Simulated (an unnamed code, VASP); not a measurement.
**GeF2 in two plane-wave programs**

Wanted: the spread between two codes on one cell, functional and k mesh. The cell is generated by rule, not measured, and may not be a known phase. The cell is taken from a series of VASP runs on this material, whose earlier steps may have relaxed, scaled or displaced it; both programs get it as it stands. Valence electrons are named where the data sets of a main pair hold unlike numbers.

Main program and level: unnamed code; plane waves, with VASP 6.6.1 beside it; LDA, spin-orbit coupling.

The structure was built from a prototype and need not be the compound's stable phase.

### 1. Starting point

Symmetry: Fm-3m, No. 225, cubic system. The conventional cell has a = 4.948 Å, b = 4.948 Å, c = 4.948 Å, α = 90.00°, β = 90.00°, γ = 90.00°. Nearest to Ge lie 8 F at 2.14 Å. Nearest to F lie 4 Ge at 2.14 Å. Farther neighbours and most contacts between anions are not listed.

Coordinates:

```cif
data_structure
_symmetry_space_group_name_H-M 'P 1'
_symmetry_Int_Tables_number 1
_cell_length_a 3.4985
_cell_length_b 3.4985
_cell_length_c 3.4985
_cell_angle_alpha 60.000
_cell_angle_beta 60.000
_cell_angle_gamma 60.000
_cell_volume 30.28
loop_
_atom_site_label
_atom_site_type_symbol
_atom_site_fract_x
_atom_site_fract_y
_atom_site_fract_z
_atom_site_occupancy
Ge1 Ge 0.00000 0.00000 0.00000 1
F2 F 0.25000 0.25000 0.25000 1
F3 F 0.75000 0.75000 0.75000 1
```

### 2. The unnamed code: band structure, LDA, spin-orbit coupling

The unnamed code runs on its fully relativistic PAW (standard-fr) files.

The same path points are solved in both programs, so levels can be compared one by one.

input.yaml reads:

```yaml
crystal:
  lattice:
    - [0.0, 2.47383, 2.47383]
    - [2.47383, 0.0, 2.47383]
    - [2.47383, 2.47383, 0.0]
  atoms:
    - { symbol: Ge, position: [0.0, 0.0, 0.0] }
    - { symbol: F, position: [0.25, 0.25, 0.25] }
    - { symbol: F, position: [0.75, 0.75, 0.75] }
hamiltonian:
  xc: lda
  pseudopotentials: { kind: paw_fr }
magnetization:
  noncollinear: true
  spin_orbit: true
kpoints:
  mp_grid: { grid: [10, 10, 10] }
  band_path:
    path:
      - [0.0, 0.0, 0.0]
      - [0.16667, 0.0, 0.16667]
      - [0.33333, 0.0, 0.33333]
      - [0.5, 0.0, 0.5]
      - [0.5, 0.08333, 0.58333]
      - [0.5, 0.18333, 0.68333]
      - [0.5, 0.25, 0.75]
      - [0.45, 0.3, 0.75]
      - [0.40833, 0.34167, 0.75]
      - [0.35, 0.35, 0.7]
      - [0.225, 0.225, 0.45]
      - [0.075, 0.075, 0.15]
      - [0.03333, 0.03333, 0.03333]
      - [0.23333, 0.23333, 0.23333]
      - [0.4, 0.4, 0.4]
      - [0.51667, 0.46667, 0.51667]
      - [0.55833, 0.38333, 0.55833]
      - [0.60833, 0.28333, 0.60833]
      - [0.60833, 0.25, 0.64167]
      - [0.55833, 0.25, 0.69167]
      - [0.51667, 0.25, 0.73333]
      - [0.5, 0.3, 0.7]
      - [0.5, 0.38333, 0.61667]
      - [0.5, 0.48333, 0.51667]
      - [0.475, 0.475, 0.55]
      - [0.425, 0.425, 0.65]
      - [0.38333, 0.38333, 0.73333]
      - [0.59167, 0.18333, 0.59167]
      - [0.55, 0.1, 0.55]
      - [0.5, 0.0, 0.5]
    npoints: 1
scf:
  occupations: { method: gaussian, width: 0.02 }
  n_extra_bands: 14
output:
  forces: true
  stress: true
  eigenvalues: true
  write_density: true
  write_potential: true
  elf: true
  volumetric_format: npy
```

On the command line:

```sh
$ dft run input.yaml --threads 2 --pin off --max-ram 4608MiB --backend cpu --events-out ev --progress --plain --runs-dir out
```

Numbers of over 12 decimals in the logs are rounded to 6 here.

Output:

```text
scf.n_extra_bands = 14 over 28 filled bands (N_el = 28.0): the run solves 42 bands
Engine: dft, aarch64-unknown-linux-gnu
Pseudopotentials: kind: paw_fr
Pseudopotential: Ge, paw_fr, valence charge 14, recommended cutoff 420 eV (normal), Ge.paw#standard-fr
Pseudopotential: F, paw_fr, valence charge 7, recommended cutoff 420 eV (normal), F.paw#standard-fr
Functional definition: SPW92
  exchange = slater_x
  correlation = pw_c
non-collinear run that drives no moment, with spin-orbit: no starting moment large enough to seed its density (crystal.atoms[].spin), no starting occupations that ask for one, no magnetisation constraint and no magnetic field, so the semilocal B_xc is pinned to zero
Crystal: 3 atoms, lattice volume = 30.279 Å³
Basis set: ecut = 420 eV, 609 PW (Γ)
Bands: 42, of which v1, the nominal top of the filled ones, is band 28 counted from 1 (27 counted from 0)
Symmetry: 48 space group operations + 48 with time reversal
Magnetic group: BNS 225.117 (UNI 1619), of the structure as read, at distance tolerance 3.1e-5 Å
k-points: 47 of 1000
Projection manifold: j_resolved (fully-relativistic pseudo-atomic orbitals)
Non-local potential: Ge, projectors of the file, l = 0: 2, l = 1: 4, l = 2: 6, l = 3: 2
Non-local potential: F, projectors of the file, l = 0: 2, l = 1: 4, l = 2: 2
PAW form: soft (Blöchl's): semilocal exchange-correlation on the pseudo side does not see the compensation charge
PAW frozen core: Ge, regenerated for the run's functional, and the local potential with it (the file was generated under x = pbe(κ = 0.804, μ = 0.219515), c = pbe(β = 0.066725))
PAW frozen core: F, regenerated for the run's functional, and the local potential with it (the file was generated under x = pbe(κ = 0.804, μ = 0.219515), c = pbe(β = 0.066725))
PAW one-centre angular grid: Ge, 590 points (default); XC on 64 Gauss nodes
PAW one-centre angular grid: F, 110 points (default); XC on 64 Gauss nodes
Initial density: superposition of atomic densities (chi_scale 0.1, normalization cell, long waves kept (reshape's long-wave potential 0.01 eV rms))
Initial wavefunctions: pseudopotential atomic-orbital guess
Functional: x = slater, c = lda
SCF iter   1: F=—  HF=-5804.393181 eV  |F-HF|=—  |Δ(HF+E_count)|=         —  Δρ=1.33e-1  dr2=4.92e0  dr2_m=0.00e0 (ungated)  ethr=3.10e-3  |M|=0.00e0 ∫|m|=0.00e0 μB  |m|>n=0.0e0 m-floor=0.0e0 τ_xc=0.0e0  β_m=0.30  ⟨swp⟩=6.9  Hψ=4715  notcnv=0  defer=110
preconditioner: auto → none  [insulator: Δε(μ)=2.257 eV  Ē_g=27.636 eV  σ=0.020 eV  W_gap=1.00  n_scr=14 (ndim 8)  ℏωp=35.7 eV  f_vac=0.023  D(μ)=0.00/eV (n_scr^D=0)  ε∞_Penn≈2.7]
SCF iter   2: F=—  HF=-5802.737125 eV  |F-HF|=—  |Δ(HF+E_count)|=    1.66e0  Δρ=4.30e-2  dr2=5.87e-1  dr2_m=0.00e0 (ungated)  ethr=3.10e-3  |M|=0.00e0 ∫|m|=0.00e0 μB  |m|>n=0.0e0 m-floor=0.0e0 τ_xc=0.0e0  β_m=0.34  ⟨swp⟩=2.7  Hψ=2064  notcnv=0  defer=326
SCF iter   3: F=—  HF=-5802.523809 eV  |F-HF|=—  |Δ(HF+E_count)|=   2.13e-1  Δρ=2.01e-2  dr2=1.22e-1  dr2_m=0.00e0 (ungated)  ethr=2.10e-3  |M|=0.00e0 ∫|m|=0.00e0 μB  |m|>n=0.0e0 m-floor=0.0e0 τ_xc=0.0e0  β_m=0.48  ⟨swp⟩=2.3  Hψ=1420  notcnv=0  defer=324
SCF iter   4: F=—  HF=-5802.477624 eV  |F-HF|=—  |Δ(HF+E_count)|=   4.62e-2  Δρ=3.14e-3  dr2=1.48e-3  dr2_m=0.00e0 (ungated)  ethr=4.34e-4  |M|=0.00e0 ∫|m|=0.00e0 μB  |m|>n=0.0e0 m-floor=0.0e0 τ_xc=0.0e0  β_m=0.50  ⟨swp⟩=2.6  Hψ=1750  notcnv=0  defer=324
SCF iter   5: F=—  HF=-5802.479814 eV  |F-HF|=—  |Δ(HF+E_count)|=   2.19e-3  Δρ=1.21e-3  dr2=1.21e-4  dr2_m=0.00e0 (ungated)  ethr=5.27e-6  |M|=0.00e0 ∫|m|=0.00e0 μB  |m|>n=0.0e0 m-floor=0.0e0 τ_xc=0.0e0  β_m=0.75  ⟨swp⟩=2.0  Hψ=1634  notcnv=0  defer=324
SCF iter   6: F=—  HF=-5802.480448 eV  |F-HF|=—  |Δ(HF+E_count)|=   6.34e-4  Δρ=8.24e-5  dr2=1.88e-6  dr2_m=0.00e0 (ungated)  ethr=4.32e-7  |M|=0.00e0 ∫|m|=0.00e0 μB  |m|>n=0.0e0 m-floor=0.0e0 τ_xc=0.0e0  β_m=0.83  ⟨swp⟩=2.0  Hψ=1470  notcnv=0  defer=324
SCF iter   7: F=—  HF=-5802.480448 eV  |F-HF|=—  |Δ(HF+E_count)|=   2.30e-7  Δρ=7.72e-6  dr2=8.78e-9  dr2_m=0.00e0 (ungated)  ethr=3.57e-10  |M|=0.00e0 ∫|m|=0.00e0 μB  |m|>n=0.0e0 m-floor=0.0e0 τ_xc=0.0e0  β_m=0.92  ⟨swp⟩=14.6  Hψ=7280  notcnv=0
SCF iter   8: F=-5802.480447 eV  HF=-5802.480447 eV  |F-HF|=5.00e-11  |Δ(HF+E_count)|=   8.62e-9  Δρ=4.85e-7  dr2=5.78e-11  dr2_m=0.00e0 (ungated)  ethr=3.13e-11  |M|=0.00e0 ∫|m|=0.00e0 μB  |m|>n=0.0e0 m-floor=0.0e0 τ_xc=0.0e0  ⟨swp⟩=4.1  Hψ=4541  notcnv=0
SCF 1 converged in 8 iterations: F = -5802.480447 eV  dr2 = 5.78e-11
  greatest PAW one-centre occupation: 0.999 electrons in one spin orbital (limit 2), on the Ge atom at site 0 (counted from 0), in its partial waves of l = 2
NSCF: frozen V_eff on 30 k-points
SCF converged after 8 iterations
Magnetization: |M| = 0.0000 μB,  M = (+0.0000, +0.0000, +0.0000) μB
Absolute magnetization: 0.0000 μB (∫|m|)
  site 0: m = (+0.0000, +0.0000, +0.0000) μB, |m| = 0.0000 μB  (R = 0.88 Å)
  site 1: m = (+0.0000, +0.0000, +0.0000) μB, |m| = 0.0000 μB  (R = 0.88 Å)
  site 2: m = (+0.0000, +0.0000, +0.0000) μB, |m| = 0.0000 μB  (R = 0.88 Å)
Free energy (F): -5802.480447 eV
Harris-Foulkes:  -5802.480447 eV  (|F-HF|=5.00e-11)
Internal energy: -5802.480447 eV  (E = F + TS)
E sigma→0 (E₀):  -5802.480447 eV
Fermi energy:    11.805784 eV
--- Per-component energies (eV) ---
  E_band       = -134.475079
  E_kinetic    = 530.822136
  E_local      = -3043.795393  (includes V_loc(G=0)·N_el)
  E_nonlocal   = 566.816833
  E_hartree    = 1258.242357
  E_xc         = -235.114565
  E_vxc        = -271.763169  (∫ρ·V_xc dr)
  E_paw        = -2307.203978  (= ΣΔE_a)
  E_vpaw       = -433.044508  (= ΣTr[D̂ρ^β])
  E_aug_tail   = 0.004498  (compensation charges beyond the density's cutoff)
  E_ewald      = -2574.393158
  E_core_change = 2.140822  (= ΣΔE_core)
  E_smearing   = -0.000000  (= −TS)
  E_closure    = -0.000000  (closes the sum)
  Σ components = -5802.480447   (vs F -5802.480447, Δ=0.00e0)
--- Forces (eV/Å), atoms counted from 1 ---
  atom   1  Ge     0.00000000    -0.00000000     0.00000000
  atom   2  F      0.00000000     0.00000000     0.00000000
  atom   3  F     -0.00000000     0.00000000     0.00000000
  max |Σ_I F_I| component: 1.16e-17 eV/Å
--- Stress (GPa, compression-positive) ---
       45.891809       0.000000       0.000000
        0.000000      45.891809       0.000000
        0.000000      -0.000000      45.891809
  P = ⅓ Tr σ = 45.8918 GPa (458.918 kbar)
--- Band table (eV; the first three rows and the last of 47) ---
  k-point 0: bands = [... 24 lower, 5.0826, 5.0826, 5.5826, 5.5826, 14.9028, 14.9028, 15.2311, 15.2311, ... 10 higher]
  k-point 1: bands = [... 24 lower, 5.0128, 5.0128, 6.7452, 6.7452, 14.8531, 14.8531, 15.2487, 15.2487, ... 10 higher]
  k-point 2: bands = [... 24 lower, 4.8204, 4.8204, 8.0939, 8.0939, 14.6059, 14.6059, 15.6733, 15.6733, ... 10 higher]
  k-point 46: bands = [... 24 lower, 5.9381, 5.9381, 10.1796, 10.1796, 15.3959, 15.3959, 16.7098, 16.7098, ... 10 higher]
```

Run time: 16 s. Hardware: 2 threads of Arm Neoverse N1, shared host; peak memory 0.43 GiB; 32 s of CPU time.

### 3. VASP: band structure, LDA, spin-orbit coupling

The same cell, functional (in two slightly different forms), mesh and smearing now go to VASP, with its own data sets.

Lines of VASP's logs that name or quote its potential files are left out.

INCAR reads:

```
SYSTEM = GeF2
PREC = Accurate
ENCUT = 520
EDIFF = 1E-06
NELM = 100
ISMEAR = 0
SIGMA = 0.02
LREAL = .FALSE.
ALGO = Normal
GGA = CA
LNONCOLLINEAR = .TRUE.
MAGMOM = 0 0 0 0 0 0 0 0 0
NBANDS = 40
GGA_COMPAT = .FALSE.
LASPH = .TRUE.
LSORBIT = .TRUE.
LORBIT = 11
LWAVE = .FALSE.
LCHARG = .FALSE.
KPAR = 4
ISIF = 2
```

POSCAR reads:

```
GeF2
1.0
    0.0000000000      2.4738300000      2.4738300000
    2.4738300000      0.0000000000      2.4738300000
    2.4738300000      2.4738300000      0.0000000000
Ge F
1 2
Direct
    0.0000000000      0.0000000000      0.0000000000
    0.2500000000      0.2500000000      0.2500000000
    0.7500000000      0.7500000000      0.7500000000
```

KPOINTS reads:

```
Automatic mesh
0
Gamma
10 10 10
0 0 0
```

KPOINTS_OPT reads:

```
Line mode
16
Line-mode
Reciprocal
  0.00000000   0.00000000   0.00000000 GAMMA
  0.50000000   0.00000000   0.50000000 X

  0.50000000   0.00000000   0.50000000 X
  0.50000000   0.25000000   0.75000000 W

  0.50000000   0.25000000   0.75000000 W
  0.37500000   0.37500000   0.75000000 K

  0.37500000   0.37500000   0.75000000 K
  0.00000000   0.00000000   0.00000000 GAMMA

  0.00000000   0.00000000   0.00000000 GAMMA
  0.50000000   0.50000000   0.50000000 L

  0.50000000   0.50000000   0.50000000 L
  0.62500000   0.25000000   0.62500000 U

  0.62500000   0.25000000   0.62500000 U
  0.50000000   0.25000000   0.75000000 W

  0.50000000   0.25000000   0.75000000 W
  0.50000000   0.50000000   0.50000000 L

  0.50000000   0.50000000   0.50000000 L
  0.37500000   0.37500000   0.75000000 K

  0.62500000   0.25000000   0.62500000 U
  0.50000000   0.00000000   0.50000000 X
```

PAW data sets: Ge_d and F (LDA family, release 64).

On the command line:

```sh
$ mpirun -np 4 vasp_ncl
```

Output:

```text
[banner, memory and clock lines left out]
running    4 mpi-ranks, on    1 nodes
 distrk:  each k-point on    1 cores,    4 groups
 distr:  one band on    1 cores,    1 groups

 POSCAR found type information on POSCAR GeF
 POSCAR found :  2 types and       3 ions
 LDA part: xc-table for (Slater(with rela. corr.)+CA(PZ))
 , standard interpolation
 POSCAR, INCAR and KPOINTS ok, starting setup
 FFT: planning ... GRIDC
 FFT: planning ... GRID_SOFT
 FFT: planning ... GRID
 WAVECAR not read
 entering main loop
       N       E                     dE             d eps       ncg     rms          rms(c)
DAV:   1     0.311014795288E+03    0.31101E+03   -0.13855E+04  5328   0.366E+03
DAV:   2     0.375099890075E+02   -0.27350E+03   -0.25510E+03  3848   0.882E+02
DAV:   3    -0.131427015190E+02   -0.50653E+02   -0.49750E+02  4264   0.206E+02
DAV:   4    -0.157383421448E+02   -0.25956E+01   -0.25920E+01  4344   0.525E+01
DAV:   5    -0.157852000581E+02   -0.46858E-01   -0.46855E-01  4136   0.740E+00    0.690E+00
DAV:   6    -0.146234256117E+02    0.11618E+01   -0.31893E+00  5400   0.273E+01    0.216E+00
DAV:   7    -0.146250051895E+02   -0.15796E-02   -0.23409E-01  4128   0.485E+00    0.127E+00
DAV:   8    -0.146161970825E+02    0.88081E-02   -0.34298E-02  5800   0.520E+00    0.298E-01
DAV:   9    -0.146147256791E+02    0.14714E-02   -0.92722E-03  5688   0.263E+00    0.936E-02
DAV:  10    -0.146147867480E+02   -0.61069E-04   -0.12993E-03  5192   0.593E-01    0.396E-02
DAV:  11    -0.146148095696E+02   -0.22822E-04   -0.15135E-04  4296   0.138E-01    0.253E-02
DAV:  12    -0.146148092864E+02    0.28321E-06   -0.12415E-05  5264   0.120E-01    0.627E-03
DAV:  13    -0.146148097058E+02   -0.41940E-06   -0.36526E-06  4000   0.186E-02
   1 F= -.14614810E+02 E0= -.14614810E+02  d E =-.233830E-13  mag=     0.0000     0.0000    -0.0000
 Start KPOINTS_OPT (optional k-point list driver)
k-point batch [1-47\160]
       N       E                     dE             ncg
DAV:   1     0.310954252807E+04   -0.40218E+05     5400
DAV:   2    -0.950790121753E+04   -0.12617E+05     3864
DAV:   3    -0.118358897913E+05   -0.23280E+04     4248
DAV:   4    -0.119619971372E+05   -0.12611E+03     4280
DAV:   5    -0.119644064296E+05   -0.24093E+01     4152
DAV:   6    -0.119644648142E+05   -0.58385E-01     4216
DAV:   7    -0.119644667260E+05   -0.19118E-02     4192
DAV:   8    -0.119644668014E+05   -0.75365E-04     4248
DAV:   9    -0.119644668046E+05   -0.32273E-05     3304
DAV:  10    -0.119644668048E+05   -0.20940E-06     2600
[...]
k-point batch [142-160\160]
       N       E                     dE             ncg
DAV:   1     0.291788203600E+05   -0.20036E+05     2184
DAV:   2     0.241561569235E+05   -0.50227E+04     1568
DAV:   3     0.232073740693E+05   -0.94878E+03     1720
DAV:   4     0.231560931475E+05   -0.51281E+02     1744
DAV:   5     0.231551193384E+05   -0.97381E+00     1720
DAV:   6     0.231550949580E+05   -0.24380E-01     1720
DAV:   7     0.231550941409E+05   -0.81709E-03     1728
DAV:   8     0.231550941076E+05   -0.33257E-04     1736
DAV:   9     0.231550941062E+05   -0.14884E-05     1448
DAV:  10     0.231550941061E+05   -0.84096E-07      976
```

From OUTCAR (step 3):

```text
ion  position               nearest neighbor table
   1  0.000  0.000  0.000-   3 2.14   3 2.14   3 2.14   2 2.14   3 2.14   2 2.14   2 2.14   2 2.14

  LATTYP: Found a face centered cubic cell.
 ALAT       =     4.9476600000

 Subroutine GETGRP returns: Found 48 space group operations
 (whereof 48 operations were pure point group operations)

The static configuration has the point symmetry O_h .

 Found     47 irreducible k-points:

   k-points           NKPTS =     47   k-points in BZ     NKDIM =     47   number of bands    NBANDS=     40

   dimension x,y,z NGX =    28 NGY =   28 NGZ =   28
   dimension x,y,z NGXF=    56 NGYF=   56 NGZF=   56

   ENCUT  =  520.0 eV  38.22 Ry    6.18 a.u.   6.50  6.50  6.50*2*pi/ulx,y,z

   NELECT =      28.0000    total number of electrons

 k-points in reciprocal lattice and weights: Automatic mesh
   0.00000000  0.00000000  0.00000000       0.001
   0.10000000  0.00000000  0.00000000       0.008
   0.20000000  0.00000000  0.00000000       0.008
   0.30000000  0.00000000  0.00000000       0.008
   0.40000000  0.00000000  0.00000000       0.008
   0.50000000  0.00000000  0.00000000       0.004
   0.10000000  0.10000000  0.00000000       0.006
   0.20000000  0.10000000  0.00000000       0.024
   0.30000000  0.10000000  0.00000000       0.024
[...]
-0.30000000  0.40000000  0.20000000       0.024
  -0.30000000  0.50000000  0.20000000       0.012

 average (electrostatic) potential at core
       1 -73.5188       2 -74.2211       3 -74.2211

 E-fermi :   6.0370

 k-point     1 :       0.0000    0.0000    0.0000
  band No.  band energies     occupation
    ...
     24       0.7722      1.00000
     25       0.7722      1.00000
     26       0.7722      1.00000
     27       1.2776      1.00000
     28       1.2776      1.00000
     29      10.5774      0.00000
     30      10.5774      0.00000
     31      10.9009      0.00000
     32      10.9009      0.00000
     33      10.9009      0.00000
    ...

 k-point     2 :       0.1000    0.0000    0.0000
  band No.  band energies     occupation
    ...
     24       0.6471      1.00000
     25       0.7009      1.00000
     26       0.7009      1.00000
     27       2.4402      1.00000
     28       2.4402      1.00000
     29      10.5273      0.00000
     30      10.5273      0.00000
     31      10.9206      0.00000
     32      10.9206      0.00000
     33      11.0773      0.00000
    ...

 k-point     3 :       0.2000    0.0000    0.0000
  band No.  band energies     occupation
    ...
     24       0.4578      1.00000
     25       0.5081      1.00000
     26       0.5081      1.00000
     27       3.7926      1.00000
     28       3.7926      1.00000
     29      10.2808      0.00000
     30      10.2808      0.00000
     31      11.3488      0.00000
     32      11.3488      0.00000
     33      11.5578      0.00000
    ...

  Total        8.8148803      8.8148803      8.8148803      0.0000000      0.0000000      0.0000000
  in kB      466.4310473    466.4310473    466.4310473      0.0000000      0.0000000      0.0000000
  external PRESSURE =     466.4310473 kB  Pullay stress =       0.0000000 kB

  energy-cutoff  :      520.00
  volume of cell :       30.28
      direct lattice vectors                 reciprocal lattice vectors
     0.000000000  2.473830000  2.473830000    -0.202115748  0.202115748  0.202115748
     2.473830000  0.000000000  2.473830000     0.202115748 -0.202115748  0.202115748
     2.473830000  2.473830000  0.000000000     0.202115748  0.202115748 -0.202115748

 POSITION                                       TOTAL-FORCE (eV/Angst)
 -----------------------------------------------------------------------------------
      0.00000      0.00000      0.00000         0.000000     -0.000000      0.000000
      1.23691      1.23691      1.23691         0.000000      0.000000      0.000000
      3.71075      3.71075      3.71075        -0.000000     -0.000000     -0.000000
 -----------------------------------------------------------------------------------
    total drift:                                0.000000      0.000000      0.000000

  FREE ENERGIE OF THE ION-ELECTRON SYSTEM (eV)
  ---------------------------------------------------
  free  energy   TOTEN  =       -14.6148097058 eV

  energy  without entropy=      -14.6148097058  energy(sigma->0) =      -14.61480971

 Spin-Orbit-Coupling matrix elements
 Ion:    1  E_soc:     -0.0095322
 Ion:    2  E_soc:     -0.0004309
 Ion:    3  E_soc:     -0.0004309

 total charge
# of ion       s       p       d       tot
------------------------------------------
    1        1.545   0.531  10.125  12.202
    2        1.750   4.368   0.000   6.118
    3        1.750   4.368   0.000   6.118
--------------------------------------------------
tot          5.045   9.267  10.125  24.437

 magnetization (x)
# of ion       s       p       d       tot
------------------------------------------
    1        0.000   0.000   0.000   0.000
    2       -0.000  -0.000   0.000  -0.000
    3        0.000   0.000   0.000   0.000
--------------------------------------------------
tot         -0.000  -0.000   0.000  -0.000

 magnetization (y)
# of ion       s       p       d       tot
------------------------------------------
    1        0.000   0.000   0.000   0.000
    2        0.000  -0.000   0.000  -0.000
    3        0.000   0.000   0.000   0.000
--------------------------------------------------
tot          0.000   0.000   0.000   0.000

 magnetization (z)
# of ion       s       p       d       tot
------------------------------------------
    1        0.000   0.000   0.000   0.000
    2       -0.000   0.000   0.000   0.000
    3       -0.000   0.000   0.000   0.000
--------------------------------------------------
tot         -0.000   0.000   0.000   0.000

[... 3 further parts left out ...]
```

The run ends at a pressure of 46.64 GPa.

[end of part 1 of 2]

[Lines on the potential files, build, host, timing and source positions are cut from VASP's logs without a mark.]

[Logs are printed without paths, hosts, clocks, repeated set-up lines and the standing remarks that a program may print on its own settings, such as how far it seeks lower states.]

[Hosts, paths, dates, database ids (printed as entryN), source tags and the programs' standing remarks are cut or masked in the printed files.]

[VASP runs that did not converge can be left out without a line of their own.]
